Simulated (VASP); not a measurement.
Wanted: the native input for a VASP 6.6.1 run.

| Quantity | Value |
| --- | --- |
| Task | dielectric tensor |
| Functional | r2SCAN |
| Potentials or basis | VASP PAW PBE potentials, release 64 (Cd, S) |
| Cutoff | 520 eV |
| k mesh | 6 × 6 × 6 |
| Occupations | gaussian, width 0.01 eV |
| Spin | no spin polarisation |
| Dipole correction | no |
| Further INCAR settings | ALGO = Normal; EDIFF = 1e-08 |

The structure of CdS lies in POSCAR:

```
CdS
1.0
    0.0373406500      2.9471633446      2.9471633446
    2.9471633446      0.0373406500      2.9471633446
    2.9471633446      2.9471633446      0.0373406500
Cd S
1 1
Direct
    0.0014428210      0.0014428210      0.0014428210
    0.2485571790      0.2485571790      0.2485571790
```

This cell differs from its parent crystal: epitaxial 111 strain -1.0%.

The input as run:

INCAR

```
PREC = Accurate
ENCUT = 520
EDIFF = 1E-8
ISMEAR = 0
SIGMA = 0.01
LREAL = F
LASPH = T
NELM = 80
ALGO = Normal
ISIF = 2
LWAVE = F
LCHARG = F
METAGGA = R2SCAN
LMIXTAU = T
LCALCEPS = T
```

KPOINTS

```
regular mesh
0
Gamma
  6 6 6
```

Potentials or basis: VASP PAW PBE potentials, release 64 (Cd, S).

Run with:

```sh
$ cat potpaw_PBE.64/Cd/POTCAR potpaw_PBE.64/S/POTCAR > POTCAR
$ mpirun -np 1 vasp_std > vasp.out
```

It gave:

```yaml
Band_gap_on_the_k_mesh: 1.53 eV, direct
Electronic_dielectric_tensor_diagonal: 5.39
Born_charges_mean_of_the_diagonal: Cd +2.18; S -2.18 e
```

Caveat: the cell differs from its parent crystal (epitaxial 111 strain -1.0%).

Run time: 24 min on 1 thread of Intel(R) Xeon(R) Platinum 8375C CPU @ 2.90GHz (Ice Lake), with other jobs on the host, peak memory 0.35 GiB.

A closer look at the VASP input:

There is a warning in the output of the VASP run above:

```
One or more components of EFIELD_PEAD are too large for comfort. In
all probability, you are too near to the onset of Zener tunneling.
Possible SOLUTIONS:
) Choose a smaller electric field.
) Use a less dense grid of k-points.
```

The finite field is too strong for this gap and k mesh. Near the onset of Zener tunnelling the polarised state is no longer stable, and the response needn't be linear. A weaker field also needs a tight EDIFF, as the signal shrinks with it.

The run was repeated with this line in the INCAR, and nothing else changed:

```
EFIELD_PEAD = 0.002 0.002 0.002
```

The warning no longer appears.

|  | first run | second run |
| --- | --- | --- |
| electronic dielectric constant, mean of the diagonal | 5.39 | 5.38 |
| largest Born charge in size, mean of the diagonal (e) | 2.18 | 2.26 |

With the change the largest Born charge rises by 0.08 e. The weaker field's signal is nearer the noise of the electronic convergence, so the difference is a guide to the uncertainty rather than a correction.

Both runs used VASP 6.6.1, the later one in a build with local bug fixes that don't change this comparison. The second took 29 min on one core of an Intel Xeon Platinum 8375C, on a shared host.
